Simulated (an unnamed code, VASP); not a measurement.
## Cross-check of Bi2Te3 (Tellurobismuthite) between VASP and the unnamed code

Aim: how closely do two programs agree when they are given the same cell, functional and k mesh?

Calculated with the unnamed code; plane waves, with VASP 6.6.1 beside it; G0W0 gap at PBE.

**1. Starting point**

Symmetry: R-3m, No. 166, trigonal system. Conventional cell: a = 4.386 Å, b = 4.386 Å, c = 30.497 Å, α = 90.00°, β = 90.00°, γ = 120.00°. Bi has 6 Te at 3.07 to 3.25 Å nearest. Nearest to Te lie 6 Bi at 3.25 Å. Nearest to Te lie 3 Bi at 3.07 Å. Farther neighbours and most contacts between anions are not listed.

Coordinates:

```
Bi Te
1.0
     2.19300    1.26613   10.16567
    -2.19300    1.26613   10.16567
     0.00000   -2.53226   10.16567
Bi Te
2 3
Direct
  0.40000 0.40000 0.40000
  0.60000 0.60000 0.60000
  0.00000 0.00000 0.00000
  0.20950 0.20950 0.20950
  0.79050 0.79050 0.79050
```

**2. VASP: G0W0 gap, PBE**

Quasiparticle shifts depend on high empty states and on the cores, so they are the hardest test of two PAW sets.

Lines of VASP's logs that name or quote its potential files are left out.

The run reads the wave functions of an earlier VASP run, which isn't shown here.

File INCAR:

```
SYSTEM = Bi2Te3
PREC = Accurate
ENCUT = 300
ISMEAR = 0
SIGMA = 0.01
LREAL = .FALSE.
GGA = PE
NBANDS = 856
ALGO = EVGW0
NELMGW = 1
ENCUTGW = 170
NOMEGA = 48
PRECFOCK = Fast
NBANDSGW = 40
LWAVE = .FALSE.
LCHARG = .FALSE.
```

File POSCAR:

```
Bi2Te3
1.0
    2.1930000000      1.2661291403     10.1656666667
   -2.1930000000      1.2661291403     10.1656666667
    0.0000000000     -2.5322582807     10.1656666667
Bi Te
2 3
Direct
    0.4000000000      0.4000000000      0.4000000000
    0.6000000000      0.6000000000      0.6000000000
    0.0000000000      0.0000000000      0.0000000000
    0.2095000000      0.2095000000      0.2095000000
    0.7905000000      0.7905000000      0.7905000000
```

File KPOINTS:

```
Automatic mesh
0
Gamma
4 4 4
0 0 0
```

Potentials, in the order of the species: Bi_d_GW and Te_GW (PBE family, release 64).

On the command line:

```
$ mpirun -np 8 vasp_std
```

Numbers of over 12 decimals in the logs are rounded to 6 here.

The log of the run:

```text
[banner, memory and clock lines left out]
running    8 mpi-ranks, on    1 nodes
 distrk:  each k-point on    8 cores,    1 groups
 distr:  one band on    1 cores,    8 groups

 POSCAR found type information on POSCAR BiTe
 POSCAR found :  2 types and       5 ions
|                                                                             |
|           W    W    AA    RRRRR   N    N  II  N    N   GGGG   !!!           |
|           W    W   A  A   R    R  NN   N  II  NN   N  G    G  !!!           |
|           W    W  A    A  R    R  N N  N  II  N N  N  G       !!!           |
|           W WW W  AAAAAA  RRRRR   N  N N  II  N  N N  G  GGG   !            |
|           WW  WW  A    A  R   R   N   NN  II  N   NN  G    G                |
|           W    W  A    A  R    R  N    N  II  N    N   GGGG   !!!           |
|                                                                             |
|     For optimal performance we recommend to set                             |
|       NCORE = 2 up to number-of-cores-per-socket                            |
|     NCORE specifies how many cores store one orbital (NPAR=cpu/NCORE).      |
|     This setting can greatly improve the performance of VASP for DFT.       |
|     The default, NCORE=1 might be grossly inefficient on modern             |
|     multi-core architectures or massively parallel machines. Do your [...]  |
|     Unfortunately you need to use the default for GW and RPA                |
|     calculations (for HF NCORE is supported but not extensively tested      |
|     yet).                                                                   |
|                                                                             |

|                                                                             |
|           W    W    AA    RRRRR   N    N  II  N    N   GGGG   !!!           |
|           W    W   A  A   R    R  NN   N  II  NN   N  G    G  !!!           |
|           W    W  A    A  R    R  N N  N  II  N N  N  G       !!!           |
|           W WW W  AAAAAA  RRRRR   N  N N  II  N  N N  G  GGG   !            |
|           WW  WW  A    A  R   R   N   NN  II  N   NN  G    G                |
|           W    W  A    A  R    R  N    N  II  N    N   GGGG   !!!           |
|                                                                             |
|     The default for ENCUTGWSOFT is different in this version of VASP.       |
|     please manually set ENCUTGWSOFT =170 in the INCAR file.                 |
|                                                                             |

 LDA part: xc-table for (Slater+PW92), standard interpolation
 found WAVECAR, reading the header
 POSCAR, INCAR and KPOINTS ok, starting setup
 FFT: planning ... GRIDC
 FFT: planning ... GRID_SOFT
 FFT: planning ... GRID
 reading WAVECAR
 the WAVECAR file was read successfully
 initial charge from wavefunction

 The Fermi energy was updated, please check that it is located mid-gap
 values below the HOMO (VB) or above the LUMO (CB) will cause erroneous energies
 E-fermi :   4.9651

 calculate exact exchange contribution
 the WAVEDER file was read successfully
|                                                                             |
|           W    W    AA    RRRRR   N    N  II  N    N   GGGG   !!!           |
|           W    W   A  A   R    R  NN   N  II  NN   N  G    G  !!!           |
|           W    W  A    A  R    R  N N  N  II  N N  N  G       !!!           |
|           W WW W  AAAAAA  RRRRR   N  N N  II  N  N N  G  GGG   !            |
|           WW  WW  A    A  R   R   N   NN  II  N   NN  G    G                |
|           W    W  A    A  R    R  N    N  II  N    N   GGGG   !!!           |
|                                                                             |
|     Automatic setting of frequency mesh for GW failed. Frequency mesh       |
|     properly not suitable for determining QP energies. Consider             |
|     increasing number of kpoints.                                           |
|                                                                             |

energies w=
    0.000    0.000    2.211    0.000    4.413    0.000    6.599    0.000
    8.761    0.000   10.894    0.000   12.994    0.000   15.058    0.000
   17.086    0.000   19.076    0.000   21.032    0.000   22.956    0.000
   24.852    0.000   26.724    0.000   28.577    0.000   30.418    0.000
   32.252    0.000   34.086    0.000   35.927    0.000   37.783    0.000
   39.661    0.000   41.573    0.000   43.526    0.000   45.533    0.000
   47.604    0.000   49.755    0.000   52.001    0.000   54.360    0.000
   56.852    0.000   59.504    0.000   62.345    0.000   65.409    0.000
   68.741    0.000   72.394    0.000   76.434    0.000   80.945    0.000
   86.035    0.000   91.844    0.000   98.559    0.000  106.433    0.000
  115.817    0.000  127.213    0.000  141.366    0.000  159.425    0.000
  183.266    0.000  216.164    0.000  264.412    0.000  341.811    0.000
 responsefunction array rank=     872
 LDA part: xc-table for (Slater+PW92), standard interpolation

 allocating   6 responsefunctions rank=   872
 shmem allocating  48 responsefunctions rank=   872
 response function shared by NCSHMEM nodes    1
 Doing            6  frequencies on each core in blocks of           48
NQ=   1    0.0000    0.0000    0.0000,
|.........|.........|.........|.........|.........|.........|.........|.........
 performed       3652000 updates of chi_q(r,r)
 total number of BLAS operations      21661.28 Gflops
NQ=   2    0.2500    0.0000    0.0000,
|.........|.........|.........|.........|.........|.........|.........|.........
 performed       9838000 updates of chi_q(r,r)
 total number of BLAS operations      57417.75 Gflops
NQ=   3    0.5000    0.0000    0.0000,
|.........|.........|.........|.........|.........|.........|.........|.........
 performed      14517000 updates of chi_q(r,r)
 total number of BLAS operations      84721.47 Gflops
NQ=   4    0.2500    0.2500    0.0000,
|.........|.........|.........|.........|.........|.........|.........|.........
 performed      20703000 updates of chi_q(r,r)
 total number of BLAS operations     121154.17 Gflops
NQ=   5    0.5000    0.2500    0.0000,
|.........|.........|.........|.........|.........|.........|.........|.........
 performed      27847000 updates of chi_q(r,r)
 total number of BLAS operations     162452.04 Gflops
NQ=   6   -0.2500    0.2500    0.0000,
|.........|.........|.........|.........|.........|.........|.........|.........
 performed      33964000 updates of chi_q(r,r)
 total number of BLAS operations     198062.74 Gflops
NQ=   7    0.5000    0.5000    0.0000,
|.........|.........|.........|.........|.........|.........|.........|.........
 performed      38643000 updates of chi_q(r,r)
 total number of BLAS operations     224857.31 Gflops
NQ=   8    0.2500    0.2500    0.2500,
|.........|.........|.........|.........|.........|.........|.........|.........
 performed      42980000 updates of chi_q(r,r)
 total number of BLAS operations     250460.48 Gflops
NQ=   9    0.5000    0.2500    0.2500,
|.........|.........|.........|.........|.........|.........|.........|.........
 performed      49166000 updates of chi_q(r,r)
 total number of BLAS operations     287063.23 Gflops
NQ=  10   -0.2500    0.2500    0.2500,
|.........|.........|.........|.........|.........|.........|.........|.........
 performed      55352000 updates of chi_q(r,r)
 total number of BLAS operations     323495.93 Gflops
NQ=  11    0.5000    0.5000    0.2500,
|.........|.........|.........|.........|.........|.........|.........|.........
 performed      61538000 updates of chi_q(r,r)
 total number of BLAS operations     359674.29 Gflops
NQ=  12   -0.2500    0.5000    0.2500,
|.........|.........|.........|.........|.........|.........|.........|.........
 performed      68272000 updates of chi_q(r,r)
 total number of BLAS operations     398049.72 Gflops
NQ=  13    0.5000    0.5000    0.5000,
|.........|.........|.........|.........|.........|.........|.........|.........
 performed      71924000 updates of chi_q(r,r)
 total number of BLAS operations     420064.64 Gflops
 resolving degeneracies of screened two electron integrals

 calculate QP shifts <psi_nk| G(iteration)W_0 |psi_nk>: iteration 1
 entering main loop
```

Parts of OUTCAR (step 2):

```text
ion  position               nearest neighbor table
   1  0.400  0.400  0.400-   5 3.07   5 3.07   5 3.07   3 3.25   3 3.25   3 3.25
   2  0.600  0.600  0.600-   4 3.07   4 3.07   4 3.07   3 3.25   3 3.25   3 3.25
   3  0.000  0.000  0.000-   2 3.25   1 3.25   2 3.25   2 3.25   1 3.25   1 3.25
   4  0.209  0.209  0.209-   2 3.07   2 3.07   2 3.07   5 3.64   5 3.64   5 3.64
   5  0.791  0.791  0.791-   1 3.07   1 3.07   1 3.07   4 3.64   4 3.64   4 3.64

  LATTYP: Found a trigonal (rhomboedric) cell.
 ALAT       =    10.4763118882
 COS(alpha) =     0.9123624111

 Subroutine GETGRP returns: Found 12 space group operations
 (whereof 12 operations were pure point group operations)

The static configuration has the point symmetry D_3d.

 Found     13 irreducible k-points:

   k-points           NKPTS =     13   k-points in BZ     NKDIM =     64   number of bands    NBANDS=    856

   dimension x,y,z NGX =    60 NGY =   60 NGZ =   60
   dimension x,y,z NGXF=   120 NGYF=  120 NGZF=  120

   ENCUT  =  300.0 eV  22.05 Ry    4.70 a.u.  14.80 14.80 14.80*2*pi/ulx,y,z

   NELECT =      52.0000    total number of electrons

  energy-cutoff  :      300.00
  volume of cell :      169.36
      direct lattice vectors                 reciprocal lattice vectors
     2.193000000  1.266129140 10.165666667     0.227998176  0.131634808  0.032790111
    -2.193000000  1.266129140 10.165666667    -0.227998176  0.131634808  0.032790111
     0.000000000 -2.532258281 10.165666667     0.000000000 -0.263269617  0.032790111

 k-points in reciprocal lattice and weights: Automatic mesh
   0.00000000  0.00000000  0.00000000       0.016
   0.25000000  0.00000000  0.00000000       0.094
   0.50000000  0.00000000  0.00000000       0.047
   0.25000000  0.25000000  0.00000000       0.094
   0.50000000  0.25000000  0.00000000       0.188
  -0.25000000  0.25000000  0.00000000       0.094
   0.50000000  0.50000000  0.00000000       0.047
   0.25000000  0.25000000  0.25000000       0.031
   0.50000000  0.25000000  0.25000000       0.094
  -0.25000000  0.25000000  0.25000000       0.094
   0.50000000  0.50000000  0.25000000       0.094
  -0.25000000  0.50000000  0.25000000       0.094
   0.50000000  0.50000000  0.50000000       0.016

 E-fermi :   4.9651

 QP shifts <psi_nk| G(iteration)W_0 |psi_nk>: iteration 1
 for sc-GW calculations column KS-energies equals QP-energies in previous step
 and V_xc(KS)=  KS-energies - (<T + V_ion + V_H > + <T+V_H+V_ion>^1  + <V_x>^1)
 k-point   1 :       0.0000    0.0000    0.0000
  band No.  KS-energies  QP-energies   sigma(KS)   V_xc(KS)     V^pw_x(r,r')   Z            occupation Imag(sigma)
    ...
     23       3.1095       2.2033     -11.8299     -10.7246     -12.6405       0.8199       2.0000       0.5583
     24       3.9562       3.1563     -11.6161     -10.6383     -12.0816       0.8181       2.0000       0.4376
     25       3.9562       3.1563     -11.6161     -10.6383     -12.0816       0.8181       2.0000       0.4376
     26       4.8224       4.2872     -11.5357     -10.8845     -11.1643       0.8219       2.0000       0.2298
     27       5.1079       5.3122      -9.8846     -10.1302      -7.3518       0.8319       0.0000      -0.3803
     28       5.4665       5.6568     -10.2401     -10.4702      -7.6165       0.8272       0.0000      -0.4315
     29       5.4665       5.6568     -10.2401     -10.4702      -7.6165       0.8272       0.0000      -0.4315
     30       6.7809       7.1557      -9.8002     -10.2519      -6.5203       0.8296       0.0000      -0.6183
    ...

 k-point   2 :       0.2500    0.0000    0.0000
  band No.  KS-energies  QP-energies   sigma(KS)   V_xc(KS)     V^pw_x(r,r')   Z            occupation Imag(sigma)
    ...
     23       2.7954       1.9806     -11.3080     -10.3198     -11.8790       0.8244       2.0000       0.5148
     24       3.8408       3.0288     -11.6939     -10.7013     -12.2282       0.8181       2.0000       0.4621
     25       3.9465       3.2747     -11.5145     -10.6956     -11.6419       0.8203       2.0000       0.3553
     26       4.2019       3.5319     -11.5990     -10.7831     -11.6700       0.8212       2.0000       0.3557
     27       5.8327       6.0632     -10.0505     -10.3286      -7.3416       0.8287       0.0000      -0.4470
     28       6.2396       6.5244     -10.3355     -10.6791      -7.4775       0.8286       0.0000      -0.4909
     29       6.2797       6.5612     -10.2784     -10.6185      -7.4008       0.8278       0.0000      -0.5141
     30       7.3284       7.7489     -10.1520     -10.6586      -6.8183       0.8301       0.0000      -0.6417
    ...

 k-point   3 :       0.5000    0.0000    0.0000
  band No.  KS-energies  QP-energies   sigma(KS)   V_xc(KS)     V^pw_x(r,r')   Z            occupation Imag(sigma)
    ...
     23       1.9080       0.8468     -11.5905     -10.2998     -12.7923       0.8221       2.0000       0.7085
     24       2.4072       1.4444     -11.0695      -9.8986     -12.0151       0.8223       2.0000       0.6293
     25       3.9066       3.1021     -11.6077     -10.6255     -12.0679       0.8191       2.0000       0.4379
     26       4.3120       3.6693     -11.5244     -10.7411     -11.4755       0.8205       2.0000       0.3161
     27       5.3896       5.6109      -9.8741     -10.1407      -7.2384       0.8300       0.0000      -0.4190
     28       5.8745       6.0913     -10.1327     -10.3945      -7.4539       0.8279       0.0000      -0.4529
     29       7.5650       7.9969     -10.2944     -10.8153      -6.9802       0.8290       0.0000      -0.6586
     30       7.5996       7.9669      -8.8693      -9.3099      -5.4349       0.8334       0.0000      -0.6762
    ...

 k-point   4 :       0.2500    0.2500    0.0000
  band No.  KS-energies  QP-energies   sigma(KS)   V_xc(KS)     V^pw_x(r,r')   Z            occupation Imag(sigma)
    ...
     23       3.0100       2.2224     -11.3587     -10.4013     -11.8716       0.8227       2.0000       0.4855
     24       3.4635       2.7395     -11.4284     -10.5503     -11.7412       0.8245       2.0000       0.4229
     25       3.5388       2.6831     -11.5039     -10.4585     -12.2021       0.8185       2.0000       0.5155
     26       3.5427       2.7796     -11.2747     -10.3473     -11.6537       0.8228       2.0000       0.4509
     27       6.3702       6.6735     -10.1794     -10.5454      -7.1741       0.8286       0.0000      -0.5324
     28       6.5478       6.8450     -10.5473     -10.9065      -7.6257       0.8274       0.0000      -0.5311
     29       6.8001       7.1397     -10.6377     -11.0475      -7.6102       0.8286       0.0000      -0.5472
     30       7.2108       7.6190     -10.3473     -10.8397      -7.0719       0.8289       0.0000      -0.6423
    ...

[... 4 further parts left out ...]
```

**Correction: the frequency grid was too coarse**

The log of VASP's run of step 2 holds a warning that should have been acted on:

```text
 -----------------------------------------------------------------------------
|                                                                             |
|           W    W    AA    RRRRR   N    N  II  N    N   GGGG   !!!           |
|           W    W   A  A   R    R  NN   N  II  NN   N  G    G  !!!           |
|           W    W  A    A  R    R  N N  N  II  N N  N  G       !!!           |
|           W WW W  AAAAAA  RRRRR   N  N N  II  N  N N  G  GGG   !            |
|           WW  WW  A    A  R   R   N   NN  II  N   NN  G    G                |
|           W    W  A    A  R    R  N    N  II  N    N   GGGG   !!!           |
|                                                                             |
|     Automatic setting of frequency mesh for GW failed. Frequency mesh       |
|     properly not suitable for determining QP energies. Consider             |
|     increasing number of kpoints.                                           |
|                                                                             |
 -----------------------------------------------------------------------------
```

The input set NOMEGA = 48 and nothing else about the grid, which reaches 342 eV with a spacing of 2.13 eV near 10 eV. Its first step, 2.21 eV, is too large beside a starting gap of 0.29 eV. The warning suggests more k points, but the grid itself can be refined on the same mesh. Unless CSHIFT is set, fewer frequencies also mean a wider broadening of the response, and a wide broadening shifts the quasiparticle levels.

The rerun takes more frequencies, sets the end of the grid's dense part (OMEGAMAX), and fixes CSHIFT so that grid and broadening can be tested one at a time. After a fresh ground state and empty bands, the GW step runs with these changes:

```diff
-NOMEGA = 48
+NOMEGA = 384
+MAXMEM = 1400
+OMEGAMAX = 30
+CSHIFT = 0.2
```

MAXMEM only caps each rank's memory. Started by `mpirun -np 8 vasp_std`, it gives these band edges in OUTCAR:

```text
 k-point   1 :       0.0000    0.0000    0.0000
  band No.  KS-energies  QP-energies   sigma(KS)   V_xc(KS)     V^pw_x(r,r')   Z            occupation Imag(sigma)
    ...
     26       4.8224       4.4695     -11.3577     -10.8845     -11.1643       0.7457       2.0000       0.0110
     27       5.1079       4.9954     -10.2779     -10.1302      -7.3518       0.7617       0.0000      -0.0456
```

One finer run alone wouldn't show convergence, so it is part of a series:

| run | NOMEGA | OMEGAMAX (eV) | CSHIFT (eV) | spacing near 10 eV (eV) | grid warning | gap (eV) |
| --- | --- | --- | --- | --- | --- | --- |
| first run | 48 | default | default | 2.13 | yes | 1.025 |
| the same again | 48 | default | default | 2.13 | yes | 1.025 |
| test | 192 | 30 | 0.4 | 0.12 | yes | 0.524 |
| test | 192 | 30 | 0.2 | 0.12 | yes | 0.512 |
| rerun | 384 | 30 | 0.2 | 0.11 | no | 0.526 |

Doubling the grid from 192 to 384 points moves the gap by 14 meV, and the warning is gone. By the logs the larger grid is hardly any finer near 10 eV, so it doesn't test the spacing there. Halving the broadening from 0.4 to 0.2 eV moves it by 12 meV. Apart from that spacing, that leaves about 0.03 eV of doubt from the frequency integration. The first run was on 8 MPI ranks of Intel Xeon Platinum 8488C (Sapphire Rapids), shared host. The new runs used another build of VASP 6.6.1, on 8 MPI ranks of AMD EPYC (Zen 3) in a virtual machine, shared host.

The quasiparticle gap on this mesh is 0.53 eV, not 1.02 eV: the first grid put it 0.50 eV (95 %) too high. Anything else that rests on VASP's first quasiparticle levels still carries the first grid's error. Convergence in the bands, the response cutoff and the k mesh is a separate matter, which this test doesn't settle.

[end of part 1 of 2]

[Lines on the potential files, build, host, timing and source positions are cut from VASP's logs without a mark.]

[Logs are printed without paths, hosts, clocks, repeated set-up lines and the standing remarks that a program may print on its own settings, such as how far it seeks lower states.]

[Hosts, paths, dates, database ids (printed as entryN), source tags and the programs' standing remarks are cut or masked in the printed files.]
